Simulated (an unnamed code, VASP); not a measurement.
# SnS2 (Berndtite-2T) in two plane-wave programs, part 3 of 3

Aim: how closely do two programs agree when they are given the same cell, functional and k mesh? The cell is taken from a series of runs on this material, whose earlier steps may have relaxed, scaled, displaced or heated it; both programs get it as it stands.

VASP 6.6.1 and the unnamed code.

So far: Set-up; the unnamed code: zone-centre phonons, PBEsol; VASP: zone-centre phonons, PBEsol.

In doubt: the program warns that the response may not be converged on this k-mesh (step 2), which bears on dielectric and field responses.

### Step 3. VASP: zone-centre phonons, PBEsol (continued)

Level of this step: PBEsol; plane waves and PAW (Sn_d, S) (VASP).

Numbers of over 12 decimals in the logs are rounded to 6 here.

From OUTCAR (step 3):

```text
ion  position               nearest neighbor table
   1  0.000  0.000  0.000-   2 2.57   3 2.57   3 2.57   2 2.57   3 2.57   2 2.57
   2  0.333  0.667  0.252-   1 2.57   1 2.57   1 2.57
   3  0.667  0.333  0.748-   1 2.57   1 2.57   1 2.57

  LATTYP: Found a hexagonal cell.
 ALAT       =     3.6389997434
 C/A-ratio  =     1.6125310288

 Subroutine GETGRP returns: Found 12 space group operations
 (whereof 12 operations were pure point group operations)

The static configuration has the point symmetry D_3d.

 Found     24 irreducible k-points:

   k-points           NKPTS =     24   k-points in BZ     NKDIM =     24   number of bands    NBANDS=     19

   dimension x,y,z NGX =    28 NGY =   28 NGZ =   48
   dimension x,y,z NGXF=    56 NGYF=   56 NGZF=   96

   ENCUT  =  500.0 eV  36.75 Ry    6.06 a.u.   6.63  6.63 10.70*2*pi/ulx,y,z

   NELECT =      26.0000    total number of electrons

 k-points in reciprocal lattice and weights: Automatic mesh
   0.00000000  0.00000000  0.00000000       0.007
   0.16666667 -0.00000000  0.00000000       0.042
   0.33333333 -0.00000000  0.00000000       0.042
   0.50000000 -0.00000000  0.00000000       0.021
   0.16666667  0.16666667  0.00000000       0.042
   0.33333333  0.16666667  0.00000000       0.083
   0.33333333  0.33333333  0.00000000       0.014
   0.00000000  0.00000000  0.25000000       0.014
   0.16666667 -0.00000000  0.25000000       0.042
[...]
0.33333333  0.16666667  0.50000000       0.083
   0.33333333  0.33333333  0.50000000       0.014

 average (electrostatic) potential at core
       1-101.4747       2 -85.7562       3 -85.7562

  Total        0.3318383      0.3318383      0.2017281      0.0000000     -0.0000000      0.0000000
  in kB        7.9004585      7.9004585      4.8027739      0.0000000     -0.0000000      0.0000000
  external PRESSURE =       6.8678970 kB  Pullay stress =       0.0000000 kB

  energy-cutoff  :      500.00
  volume of cell :       67.30
      direct lattice vectors                 reciprocal lattice vectors
     3.638999743  0.000000000  0.000000000     0.274800789  0.158656309  0.000000000
    -1.819499872  3.151466222  0.000000000     0.000000000  0.317312619  0.000000000
     0.000000000  0.000000000  5.868000000     0.000000000  0.000000000  0.170415815

 POSITION                                       TOTAL-FORCE (eV/Angst)
 -----------------------------------------------------------------------------------
      0.00000      0.00000      0.00000        -0.000000      0.000000      0.000000
     -0.00000      2.10098      1.47627         0.000000     -0.000000     -0.010624
      1.81950      1.05049      4.39173        -0.000000      0.000000      0.010624
 -----------------------------------------------------------------------------------
    total drift:                                0.000000      0.000000      0.000000

 MACROSCOPIC STATIC DIELECTRIC TENSOR (including local field effects in DFT)
 ------------------------------------------------------
           9.341280     0.000000    -0.000000
          -0.000000     9.341280     0.000000
           0.000000    -0.000000     6.661956
 ------------------------------------------------------

 PIEZOELECTRIC TENSOR (including local field effects)  for field in x, y, z        (C/m^2)
          XX          YY          ZZ          XY          YZ          ZX
  --------------------------------------------------------------------------------
  x     0.00000     0.00000     0.00000     0.00000     0.00000     0.00000
  y     0.00000     0.00000     0.00000     0.00000     0.00000     0.00000
  z     0.00000     0.00000     0.00000     0.00000     0.00000     0.00000

 BORN EFFECTIVE CHARGES (including local field effects) (in |e|, cummulative output)
 ---------------------------------------------------------------------------------
 ion    1
    1     4.98988     0.00000     0.00000
    2     0.00000     4.98988     0.00000
    3    -0.00000     0.00000     1.88772
 ion    2
    1    -2.49494     0.00000     0.00000
    2     0.00000    -2.49494     0.00000
    3     0.00000     0.00000    -0.94386
 ion    3
    1    -2.49494     0.00000     0.00000
    2     0.00000    -2.49494     0.00000
    3     0.00000     0.00000    -0.94386

 Eigenvectors and eigenvalues of the dynamical matrix
 ----------------------------------------------------

   1 f  =   10.200635 THz    64.092479 2PiTHz  340.256553 cm-1    42.186417 meV
             X         Y         Z           dx          dy          dz
      0.000000  0.000000  0.000000     0.000000   -0.000000   -0.591833
     -0.000000  2.100977  1.476267     0.000000   -0.000000    0.569971
      1.819500  1.050489  4.391733    -0.000000    0.000000    0.569971

   2 f  =    9.225096 THz    57.962989 2PiTHz  307.716089 cm-1    38.151915 meV
             X         Y         Z           dx          dy          dz
      0.000000  0.000000  0.000000     0.000000   -0.000000   -0.000000
     -0.000000  2.100977  1.476267     0.000000   -0.000000    0.707107
      1.819500  1.050489  4.391733    -0.000000    0.000000   -0.707107

   3 f  =    6.141858 THz    38.590433 2PiTHz  204.870338 cm-1    25.400673 meV
             X         Y         Z           dx          dy          dz
      0.000000  0.000000  0.000000    -0.000003   -0.593610    0.000000
     -0.000000  2.100977  1.476267     0.000002    0.569046   -0.000000
      1.819500  1.050489  4.391733     0.000002    0.569046    0.000000

   4 f  =    6.141858 THz    38.590433 2PiTHz  204.870338 cm-1    25.400673 meV
             X         Y         Z           dx          dy          dz
      0.000000  0.000000  0.000000     0.593610   -0.000003    0.000000
     -0.000000  2.100977  1.476267    -0.569046    0.000002    0.000000
      1.819500  1.050489  4.391733    -0.569046    0.000002    0.000000

   5 f  =    6.128273 THz    38.505073 2PiTHz  204.417175 cm-1    25.344488 meV
             X         Y         Z           dx          dy          dz
      0.000000  0.000000  0.000000    -0.000000    0.000000   -0.000000
     -0.000000  2.100977  1.476267    -0.000008    0.707107    0.000000
      1.819500  1.050489  4.391733     0.000008   -0.707107   -0.000000

   6 f  =    6.128273 THz    38.505073 2PiTHz  204.417175 cm-1    25.344488 meV
             X         Y         Z           dx          dy          dz
      0.000000  0.000000  0.000000     0.000000    0.000000   -0.000000
     -0.000000  2.100977  1.476267    -0.707107   -0.000008   -0.000000
      1.819500  1.050489  4.391733     0.707107    0.000008   -0.000000

   7 f/i=    0.005181 THz     0.032553 2PiTHz    0.172817 cm-1     0.021427 meV
             X         Y         Z           dx          dy          dz
      0.000000  0.000000  0.000000    -0.000000    0.000000    0.806061
     -0.000000  2.100977  1.476267    -0.000000    0.000000    0.418489
      1.819500  1.050489  4.391733    -0.000000    0.000000    0.418489

   8 f/i=    0.010429 THz     0.065530 2PiTHz    0.347890 cm-1     0.043133 meV
             X         Y         Z           dx          dy          dz
      0.000000  0.000000  0.000000     0.706122    0.386030    0.000000
     -0.000000  2.100977  1.476267     0.368301    0.201346    0.000000
      1.819500  1.050489  4.391733     0.368301    0.201346    0.000000

   9 f/i=    0.010429 THz     0.065530 2PiTHz    0.347890 cm-1     0.043133 meV
             X         Y         Z           dx          dy          dz
      0.000000  0.000000  0.000000     0.386030   -0.706122    0.000000
     -0.000000  2.100977  1.476267     0.201346   -0.368301    0.000000
      1.819500  1.050489  4.391733     0.201346   -0.368301    0.000000

 MACROSCOPIC STATIC DIELECTRIC TENSOR IONIC CONTRIBUTION
 ------------------------------------------------------
          10.394420     0.000000    -0.000000
           0.000000    10.394420     0.000000
          -0.000000     0.000000     0.540888
 ------------------------------------------------------

 ELASTIC MODULI CONTR FROM IONIC RELAXATION (kBar)
 Direction    XX          YY          ZZ          XY          YZ          ZX
 --------------------------------------------------------------------------------
 XX        -200.3763   -190.7740   -445.3286      0.0000     35.9880     -0.0000
 YY        -190.7740   -200.3763   -445.3286      0.0000    -35.9880     -0.0000
 ZZ        -445.3286   -445.3286  -1014.0222      0.0000      0.0000     -0.0000
 XY           0.0000      0.0000      0.0000     -4.8012     -0.0000     44.7040
 YZ          35.9880    -35.9880      0.0000     -0.0000   -269.7547      0.0000
 ZX          -0.0000     -0.0000     -0.0000     44.7040      0.0000   -416.2444
 --------------------------------------------------------------------------------

 PIEZOELECTRIC TENSOR IONIC CONTR  for field in x, y, z        (C/m^2)
          XX          YY          ZZ          XY          YZ          ZX
  --------------------------------------------------------------------------------
  x    -0.00000    -0.00000    -0.00000     0.00000     0.00000    -0.00000
  y     0.00000     0.00000     0.00000    -0.00000    -0.00000     0.00000
  z     0.00000     0.00000     0.00000    -0.00000    -0.00000     0.00000
```

The dielectric response converges more slowly with the mesh than energies do, so tensor and charges may still move on a finer one.

### Step 4. Side by side

Known differences besides the potentials themselves: fixed occupations in the unnamed code, narrow Gaussian smearing in VASP; the cutoff is 979.61 eV in the unnamed code and 500 eV in VASP. Total energies have different zeros and are not compared.

The two programs side by side:

| quantity | unnamed code | VASP | difference |
| --- | --- | --- | --- |
| ε∞ xx | 8.51 | 9.34 | -8.92 % |
| ε∞ yy | 8.51 | 9.34 | -8.92 % |
| ε∞ zz | 6.50 | 6.66 | -2.42 % |
| Born charge of Sn1 (mean of the diagonal) (e) | 3.90 | 3.96 | -0.05 |
| Born charge of S2 (mean of the diagonal) (e) | -1.95 | -1.98 | +0.03 |
| optical mode 1 to 2 (cm⁻¹) | 205.3 | 204.4 | +0.44 % |
| optical mode 3 to 4 (cm⁻¹) | 205.5 | 204.9 | +0.29 % |
| optical mode 5 (cm⁻¹) | 307.4 | 307.7 | -0.09 % |
| optical mode 6 (cm⁻¹) | 339.5 | 340.3 | -0.21 % |

Modes are paired by rising frequency, not by their patterns, so a pair may set unlike modes beside each other; they are those without the splitting of longitudinal modes.

### Step 5. What came out

| Item | Value |
| --- | --- |
| difference in ε∞ xx (zone-centre phonons, PBEsol) | -8.9 % |

The difference in ε∞ xx is -8.9 % (zone-centre phonons, PBEsol), beyond the 5 % picked in this series as the mark of a large difference. What causes the difference of the zone-centre phonons, PBEsol pair stays open here. Such differences can come from data sets, numerical settings and the points named under the comparisons, not from the functional's error against experiment.

Run times and hardware (PBEsol, SnS2, 3 atoms, k-mesh 6×6×4), on shared hosts:

| program | run | cutoff | hardware | wall time |
| --- | --- | --- | --- | --- |
| VASP | DFPT phonons and dielectric response | 500 eV | 2 MPI ranks of AMD EPYC 9R45 (Zen 5) | not given |
| unnamed code | DFPT phonons and dynamical quadrupoles | 979.6 eV | 8 threads of Arm Neoverse V2 | 6.7 min |

### Rerun: too coarse a k mesh for the dielectric tensor

The dielectric tensor of VASP's phonon run of SnS2 at PBEsol comes from a 6×6×4 mesh. It converges far more slowly with the k mesh than the energy does, because the transitions with the least energy weigh most and often lie in a small part of the zone. Only denser meshes can show how much.

The rerun has a denser mesh (without the modes, to save time). Changes to INCAR:

```diff
-IBRION = 8
```

KPOINTS:

```
Automatic mesh
0
Gamma
12 12 8
0 0 0
```

VASP rounds the bands to 24 for these ranks. The runs of the test:

| run | k mesh | ε∞ xx | ε∞ zz |
| --- | --- | --- | --- |
| first run | 6×6×4 | 9.341 | 6.662 |
| the same again | 6×6×4 | 9.341 | 6.662 |
| test | 9×9×6 | 8.808 | 6.583 |
| rerun | 12×12×8 | 8.736 | 6.563 |

The last two rows agree within 0.072 in ε∞, so these results are converged in this setting to about that. The first run was on 2 MPI ranks of AMD EPYC 9R45 (Zen 5), shared host. The new runs used another build of VASP 6.6.1, on 16 MPI ranks of AMD EPYC (Zen 3) in a virtual machine, shared host.

ε∞ xx goes from 9.341 to 8.736 (-6.5 %). The new values replace the first ones. The other numbers above are still those of the first settings.

Beside the unnamed code, whose run is unchanged and keeps its own mesh (differences are the unnamed code less VASP):

| quantity | unnamed code | VASP, first | VASP, rerun | difference, first | difference, rerun |
| --- | --- | --- | --- | --- | --- |
| ε∞ xx | 8.508 | 9.341 | 8.736 | -0.833 | -0.228 |
| ε∞ zz | 6.500 | 6.662 | 6.563 | -0.161 | -0.062 |
| mean Born charge of the first Sn (e) | 3.904 | 3.956 | 3.902 | -0.052 | +0.002 |
| mean Born charge of the first S (e) | -1.952 | -1.978 | -1.951 | +0.026 | -0.001 |

The rerun lies closer to the unnamed code in every row, so VASP's set-up was at least part of the first difference there.

[Lines on the potential files, build, host, timing and source positions are cut from VASP's logs without a mark.]

[Logs are printed without paths, hosts, clocks, repeated set-up lines and the standing remarks that a program may print on its own settings, such as how far it seeks lower states.]

[Hosts, paths, dates, database ids (printed as entryN), source tags and the programs' standing remarks are cut or masked in the printed files.]

[VASP runs that did not converge can be left out without a line of their own.]
